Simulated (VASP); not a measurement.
# Mg8H in VASP: notebook, part 2 of 3

VASP 6.6.1. The steps go on from the part before.

## 3. Single point, PBE

This run uses another cell than the first one, of the same volume but with other edges.

INCAR reads:

```
PREC     = Accurate       # precision mode
ENCUT    = 520            # plane-wave cutoff, eV
EDIFF    = 1E-6           # SCF threshold, eV
ISMEAR   = 0              # smearing method
SIGMA    = 0.1            # smearing width, eV
LREAL    = False          # projectors in reciprocal space
LASPH    = True           # aspherical terms in the spheres
NELM     = 60             # most SCF steps
ALGO     = Normal         # electronic algorithm
ISIF     = 2              # what is computed and relaxed
LWAVE    = False          # write WAVECAR
LCHARG   = False          # write CHGCAR
GGA      = PE             # functional
NBANDS   = 18             # bands
```

KPOINTS reads:

```
Automatic mesh
0
Gamma
  6 6 6
```

POSCAR reads:

```
Mg8H
1.0
   -3.2464555088      3.2464555088      4.4660801262
    3.2464555088     -3.2464555088      4.4660801262
    3.2464555088      3.2464555088     -4.4660801262
Mg H
8 1
Direct
   -0.0016845337     -0.0042850051     -0.0026004715
   -0.0019952221     -0.0010856988      0.4990904767
   -0.0009159378      0.5016845337     -0.0026004715
   -0.0016845337      0.5009159378      0.5026004715
    0.4998238245     -0.0010856988      0.0009095233
    0.5010856988      0.0001761755      0.4990904767
    0.5010856988      0.5019952221      0.0009095233
    0.5042850051      0.5016845337      0.5026004715
    0.1250000000      0.3750000000      0.2500000000
```

Potentials or basis: VASP PAW PBE potentials, release 64 (Mg, H).

The run is started by

```console
$ cat potpaw_PBE.64/Mg/POTCAR potpaw_PBE.64/H/POTCAR > POTCAR
$ mpirun -np 1 vasp_std > vasp.out
```

OUTCAR:

```text
PREC = Accurate
   ENCUT = 520
   EDIFF = 1E-6
   ISMEAR = 0
   LREAL = False
   LASPH = True
   NELM = 60
   ISIF = 2
   GGA = PE

 ion  position               nearest neighbor table
   1  0.998  0.996  0.997-   9 1.99   8 3.16   3 3.16   2 3.20   5 3.20   5 3.20   2 3.20   4 3.21
                             3 3.24   8 3.24   6 3.25   6 3.25   4 3.28
   2  0.998  0.999  0.499-   7 3.18   6 3.18   1 3.20   4 3.20   4 3.20   1 3.20   6 3.22   7 3.22
                             5 3.23   3 3.25   3 3.25   5 3.26
   3  0.999  0.502  0.997-   9 1.99   4 3.16   1 3.16   6 3.20   7 3.20   7 3.20   6 3.20   8 3.21
                             1 3.24   4 3.24   2 3.25   2 3.25   8 3.28
   4  0.998  0.501  0.503-   9 1.99   3 3.16   8 3.16   5 3.20   2 3.20   2 3.20   5 3.20   1 3.21
                             8 3.24   3 3.24   7 3.25   7 3.25   1 3.28
   5  0.500  0.999  0.001-   6 3.18   7 3.18   4 3.20   1 3.20   1 3.20   4 3.20   7 3.22   6 3.22
                             2 3.23   8 3.25   8 3.25   2 3.26
   6  0.501  0.000  0.499-   5 3.18   2 3.18   3 3.20   8 3.20   8 3.20   3 3.20   2 3.22   5 3.22
                             7 3.23   1 3.25   1 3.25   7 3.26
   7  0.501  0.502  0.001-   2 3.18   5 3.18   8 3.20   3 3.20   3 3.20   8 3.20   5 3.22   2 3.22
                             6 3.23   4 3.25   4 3.25   6 3.26
   8  0.504  0.502  0.503-   9 1.99   1 3.16   4 3.16   7 3.20   6 3.20   6 3.20   7 3.20   3 3.21
                             4 3.24   1 3.24   5 3.25   5 3.25   3 3.28
   9  0.125  0.375  0.250-   1 1.99   8 1.99   4 1.99   3 1.99

  LATTYP: Found a body centered tetragonal cell.
 ALAT       =     6.4929110176
 C/A-ratio  =     1.3756788331

  Lattice vectors:

 A1 = (  -3.2464555088,   3.2464555088,   4.4660801262)
 A2 = (   3.2464555088,  -3.2464555088,   4.4660801262)
 A3 = (   3.2464555088,   3.2464555088,  -4.4660801262)

Analysis of symmetry for initial positions (statically):
=====================================================================
 Subroutine PRICEL returns:
 Original cell was already a primitive cell.

 Routine SETGRP: Setting up the symmetry group for a
 body centered tetragonal supercell.

 Subroutine GETGRP returns: Found  8 space group operations
 (whereof  2 operations were pure point group operations)
 out of a pool of 16 trial point group operations.

The static configuration has the point symmetry C_1h.
 The point group associated with its full space group is D_2d.

Analysis of symmetry for dynamics (positions and initial velocities):
=====================================================================
 Subroutine PRICEL returns:
 Original cell was already a primitive cell.

 Routine SETGRP: Setting up the symmetry group for a
 body centered tetragonal supercell.

 Subroutine GETGRP returns: Found  8 space group operations
 (whereof  2 operations were pure point group operations)
 out of a pool of 16 trial point group operations.

The dynamic configuration has the point symmetry C_1h.
 The point group associated with its full space group is D_2d.

 Subroutine INISYM returns: Found  8 space group operations
 (whereof  2 operations are pure point group operations),
 and found     1 'primitive' translations

----------------------------------------------------------------------------------------

                                     Primitive cell
[... 88 lines left out ...]
   number of dos      NEDOS =    301   number of ions     NIONS =      9
   total plane-waves  NPLWV = 110592
   dimension x,y,z NGX =    48 NGY =   48 NGZ =   48
   dimension x,y,z NGXF=    96 NGYF=   96 NGZF=   96
   ions per type =               8   1
   NGX,Y,Z   is equivalent  to a cutoff of  12.46, 12.46, 12.46 a.u.
   NGXF,Y,Z  is equivalent  to a cutoff of  24.92, 24.92, 24.92 a.u.
 SYSTEM =  unknown system
   PREC   = accura    normal or accurate (medium, high low for compatibility)
   ISTART =      0    job   : 0-new  1-cont  2-samecut
   ICHARG =      2    charge: 1-file 2-atom 10-const
   ISPIN  =      1    spin polarized calculation?
   LNONCOLLINEAR =      F non collinear calculations
   LSORBIT =      F    spin-orbit coupling
   LASPH  =      T    aspherical Exc in radial PAW
   ENCUT  =  520.0 eV  38.22 Ry    6.18 a.u.  11.91 11.91 11.91*2*pi/ulx,y,z
   NELM   =     60;   NELMIN=  2; NELMDL= -5     # of ELM steps
   EDIFF  = 0.1E-05   stopping-criterion for ELM
   LREAL  =      F    real-space projection
   EDIFFG = 0.1E-04   stopping-criterion for IOM
   NSW    =      0    number of steps for IOM
   IBRION =     -1    ionic relax: 0-MD 1-quasi-New 2-CG
   NFREE  =      0    steps in history (QN), initial steepest desc. (CG)
   ISIF   =      2    stress and relaxation
   ISYM   =      2    0-nonsym 1-usesym 2-fastsym
   POTIM  = 0.5000    time-step for ionic-motion
   TEBEG  =    0.0;   TEEND  =   0.0 temperature during run
   PSTRESS=    0.0 pullay stress
   NELECT =      17.0000    total number of electrons
   NUPDOWN=      -1.0000    fix difference up-down
   EMIN   =  10.00;   EMAX   =-10.00  energy-range for DOS
   EFERMI =   0.00;   METHOD = LEGACY
   ISMEAR =     0;   SIGMA  =   0.10  broadening in eV -4-tet -1-fermi 0-gaus
   EFERMI_NEDOS =   21; number of points for ismear=-14 and -15
   IALGO  =     38    algorithm
   IMIX   =      4    mixing-type and parameters
     AMIX     =   0.40;   BMIX     =  1.00
     AMIX_MAG =   1.60;   BMIX_MAG =  1.00
  volume/ion in A,a.u.               =      20.92       141.18
  Fermi-wavevector in a.u.,A,eV,Ry     =   0.734439  1.387889  7.339000  0.539401
  Thomas-Fermi vector in A             =   1.827393
   LORBIT       =      0    0 simple, 1 ext, 2 COOP (PROOUT), +10 PAW based schemes
   GGA     = PE    functional components
   LHFCALC =     F    Hartree Fock is set to
   AEXX    =    0.0000 exact exchange contribution
   IVDW    =     0    specifies the selected vdW correction
   LEPSILON=     F    determine dielectric tensor
   LRPA    =     F    only Hartree local field effects (RPA)
 non-spin polarized calculation
 Gauss-broadening in eV      SIGMA  =   0.10
  energy-cutoff  :      520.00
  volume of cell :      188.28
 maximum number of plane-waves:      5090
   NGX = 23   NGY = 23   NGZ = 23

 number of electron      17.0000000 magnetization

 Free energy of the ion-electron system (eV)
  ---------------------------------------------------
  ext. energy  EPLUGINS =         0.00000000
  ---------------------------------------------------
  free energy    TOTEN  =       -15.25703118 eV

  energy without entropy =      -15.24365123  energy(sigma->0) =      -15.25034120

 E-fermi :   2.5003     XC(G=0):  -8.4849

 val. band max:        2.4926057955   @ k =   0.0000   0.0000   0.0000
 cond. band min:       2.5224930352   @ k =  -0.3333   0.3333   0.3333
 fundamental gap:      0.0298872397
 Fermi energy:         2.5002739130

 k-point     1 :       0.0000    0.0000    0.0000
  band No.  band energies     occupation
      1      -4.9148      2.00000
      2      -2.0278      2.00000
      3       0.8558      2.00000
      4       0.8591      2.00000
      5       0.8591      2.00000
      6       1.0570      2.00000
[... 481 lines left out ...]
      5      -0.0731      2.00000
      6       0.6291      2.00000
[... 10 lines left out ...]
     17       6.8429      0.00000
     18       7.3289      0.00000

 [... further k-points ...]

------------------------ aborting loop because EDIFF is reached ----------------------------------------

  FORCE on cell =-STRESS in cart. coord.  units (eV):
  Direction    XX          YY          ZZ          XY          YZ          ZX
  --------------------------------------------------------------------------------------
  -------------------------------------------------------------------------------------
  Total       -0.2099499     -0.2099499     -0.1351716      0.0000000      0.0000000      0.0000000
  in kB       -1.7865737     -1.7865737     -1.1502461      0.0000000      0.0000000      0.0000000
  external PRESSURE =      -1.5744645 kB  Pullay stress =       0.0000000 kB

 VOLUME and BASIS-vectors are now :
 -----------------------------------------------------------------------------
  energy-cutoff  :      520.00
  volume of cell :      188.28
      direct lattice vectors                 reciprocal lattice vectors
    -3.246455509  3.246455509  4.466080126     0.000000000  0.154014124  0.111955000
     3.246455509 -3.246455509  4.466080126     0.154014124  0.000000000  0.111955000
     3.246455509  3.246455509 -4.466080126     0.154014124  0.154014124  0.000000000

 POSITION                                       TOTAL-FORCE (eV/Angst)
 -----------------------------------------------------------------------------------
      3.22957      3.24646      4.45103         0.003814      0.000000      0.002477
      1.62323      1.61732      6.68942        -0.000000     -0.000301      0.001260
      1.62323      4.85280      2.24809        -0.000000      0.003814     -0.002477
      0.01688      3.24646      4.45103        -0.003814     -0.000000      0.002477
      1.62323     -1.61732      6.68942        -0.000000      0.000301      0.001260
     -0.00591      3.24646      0.00970        -0.000301     -0.000000     -0.001260
      0.00591      0.00000      4.47578         0.000301      0.000000     -0.001260
      1.62323      1.64011      2.24809        -0.000000     -0.003814     -0.002477
      1.62323      0.00000      1.11652        -0.000000      0.000000      0.000000
 -----------------------------------------------------------------------------------
    total drift:                               -0.000000      0.000000      0.000000

  FREE ENERGIE OF THE ION-ELECTRON SYSTEM (eV)
  ---------------------------------------------------
  free  energy   TOTEN  =       -15.2570311759 eV

  energy  without entropy=      -15.2436512289  energy(sigma->0) =      -15.25034120
```

Wall time 47 s (1 thread of Intel Xeon 6975P-C (Granite Rapids), shared host); peak memory 0.36 GiB.

What came out:

```yaml
Free_energy: -15.2570 eV
Pressure: -0.2 GPa
Largest_force: 0.005 eV/Å
```

Forces on the atoms (eV/Å):
```
Mg   0.004  0.000  0.002
Mg   0.000  0.000  0.001
Mg   0.000  0.004 -0.002
Mg  -0.004  0.000  0.002
Mg   0.000  0.000  0.001
Mg   0.000  0.000 -0.001
Mg   0.000  0.000 -0.001
Mg   0.000 -0.004 -0.002
H    0.000  0.000  0.000
```

## 4. Relaxation of cell and atoms, PBE

This run uses another cell than the first one, of 20.40 Å³/atom, 0.977 times its volume.

INCAR reads:

```
SYSTEM = Mg8H
PREC = Accurate
ENCUT = 600
EDIFF = 1E-6
ISMEAR = 0
SIGMA = 0.1
LREAL = .False.
LASPH = .True.
NELM = 60
ALGO = Normal
ISIF = 3
LWAVE = .False.
LCHARG = .False.
GGA = PE
IBRION = 2
NSW = 90
EDIFFG = -0.0325
```

KPOINTS reads:

```
Automatic mesh
0
Gamma
  4 4 4
  0 0 0
```

POSCAR reads:

```
Mg8H
1.0
   -3.6145662947      3.6145662947      3.5136802483
    3.6145662947     -3.6145662947      3.5136802483
    3.6145662947      3.6145662947     -3.5136802483
Mg H
8 1
Direct
    0.0000000000      0.0000000000      0.0000000000
    0.0000000000      0.0000000000      0.5000000000
    0.0000000000      0.5000000000      0.0000000000
    0.0000000000      0.5000000000      0.5000000000
    0.5000000000      0.0000000000      0.0000000000
    0.5000000000      0.0000000000      0.5000000000
    0.5000000000      0.5000000000      0.0000000000
    0.5000000000      0.5000000000      0.5000000000
    0.1250000000      0.3750000000      0.2500000000
```

The run is started by

```console
$ cat potpaw_PBE.64/Mg/POTCAR potpaw_PBE.64/H/POTCAR > POTCAR
$ mpirun -np 1 vasp_std > vasp.out
```

Run time: 5.3 min. Hardware: 1 thread of Intel Xeon 6975P-C (Granite Rapids), shared host; peak memory 0.37 GiB.

Results (log left out):

| Property | Result |
| --- | --- |
| Free energy | -15.0968 eV |
| Relaxed volume | 20.84 Å³/atom |
| Relaxed cell | a = 6.250 Å, b = 6.250 Å, c = 6.250 Å, α = 110.98°, β = 110.98°, γ = 106.49° |
| Space group after relaxing (to 0.05 Å) | I-4m2 (No. 119) |
| Energy gained by relaxing | 18.7 meV/atom |
| Ionic steps | 22 |
| Pressure after relaxing | 0.0 GPa |
| Largest force after relaxing | 0.010 eV/Å |

Forces on the atoms (eV/Å):
```
Mg  -0.005  0.000 -0.004
Mg   0.000 -0.003  0.010
Mg   0.000 -0.005  0.004
Mg   0.005  0.000 -0.004
Mg   0.000  0.003  0.010
Mg  -0.003  0.000 -0.010
Mg   0.003  0.000 -0.010
Mg   0.000  0.005  0.004
H    0.000  0.000  0.000
```

The path:
```
step  energy change (eV)  largest force (eV/Å)  pressure (GPa)  volume (Å³)
   1              0.0000                0.1707            0.46       183.63
   2             -0.0154                0.1218            0.10       185.18
   3             -0.0275                0.0648           -0.59       188.51
   4             -0.0410                0.0972           -0.42       187.57
   5             -0.0602                0.2325            0.19       184.82
   6             -0.0762                0.1953            0.27       184.76
   7             -0.0855                0.1388            0.38       184.60
   8             -0.0947                0.0912           -0.08       186.92
   9             -0.0957                0.0730           -0.28       188.00
  10             -0.1012                0.0590           -0.13       187.21
  11             -0.1042                0.0967            0.09       186.13
  12             -0.1098                0.0980            0.09       186.07
  13             -0.1231                0.0996            0.09       185.89
  14             -0.1294                0.1034            0.17       185.46
  15             -0.1310                0.0954            0.12       185.62
  16             -0.1376                0.0797            0.07       185.98
  17             -0.1526                0.0807           -0.09       187.07
  18             -0.1532                0.0948           -0.34       189.27
  19             -0.1586                0.0878           -0.22       188.11
  20             -0.1667                0.0303            0.09       186.75
  21             -0.1672                0.0259            0.19       186.33
  22             -0.1683                0.0102           -0.05       187.60
```

Final structure:
```
Mg H
1.0
    -3.54105    3.54105    3.74035
     3.54105   -3.54105    3.74035
     3.54105    3.54105   -3.74035
Mg H
8 1
Direct
  0.97118 0.99283 0.02165
  0.99899 0.97260 0.52639
  0.05047 0.52882 0.02165
  0.97118 0.44953 0.47835
  0.44621 0.97260 0.97361
  0.52740 0.05379 0.52639
  0.52740 0.50101 0.97361
  0.50717 0.52882 0.47835
  0.12500 0.37500 0.25000
```

Levels at points of the mesh, in eV from the Fermi level:
| k point | band 4 | band 5 | band 6 | band 7 | band 8 | band 9 | band 10 | band 11 | band 12 | band 13 |
| --- | --- | --- | --- | --- | --- | --- | --- | --- | --- | --- |
| (0.00, 0.00, 0.00) | -1.53 | -1.53 | -1.42 | -1.25 | -1.23 | -1.17 | -1.08 | -1.08 | -0.73 | -0.73 |
| (0.50, 0.00, 0.00) | -2.57 | -2.57 | -2.48 | -1.13 | -0.37 | 0.11 | 0.43 | 1.56 | 2.22 | 2.34 |
| (0.50, 0.50, 0.00) | -2.81 | -2.80 | -2.76 | -0.94 | 0.04 | 0.64 | 0.70 | 1.50 | 2.47 | 2.48 |
| (0.50, 0.50, 0.50) | -3.94 | -3.90 | -3.90 | -0.69 | 1.02 | 1.21 | 1.23 | 1.24 | 1.24 | 2.67 |

Caveat: the bands computed are all filled at some k points, so no gap is given.

(Part 2 of 3 ends here.)

Checking the settings:

The output of one of the VASP runs behind these results (Mg8H, PBE, 4×4×4 mesh) holds a warning:

```
Your highest band is occupied at some k-points! Unless you are
performing a calculation for an insulator or semiconductor, without
unoccupied bands, you have included TOO FEW BANDS!! Please increase
the parameter NBANDS in file INCAR to ensure that the highest band
is unoccupied at all k-points. It is always recommended to include
a few unoccupied bands to accelerate the convergence of
molecular-dynamics runs (even for insulators or semiconductors),
since the presence of unoccupied bands improves wavefunction
prediction and helps to suppress 'band-crossings'.
```

With 13 bands the highest one wasn't always empty. A run without an empty band can't tell whether further states should be occupied, and if they should, its results are off.

So the calculation was run again with this line in the INCAR, all else as before:

```
NBANDS = 19
```

The warning no longer appears.

|  | first run | second run |
| --- | --- | --- |
| energy per atom, σ → 0 (eV) | -1.6765 | -1.6765 |
| relaxed volume per atom (Å³) | 20.84 | 20.84 |
| relaxed length of the first cell vector (Å) | 6.250 | 6.250 |

Here the values hardly move, which could only be known by checking.

Both runs used VASP 6.6.1, the later one in a build with local bug fixes. The second took 12 min on one core of an Intel Xeon Platinum 8259CL, on a shared host.
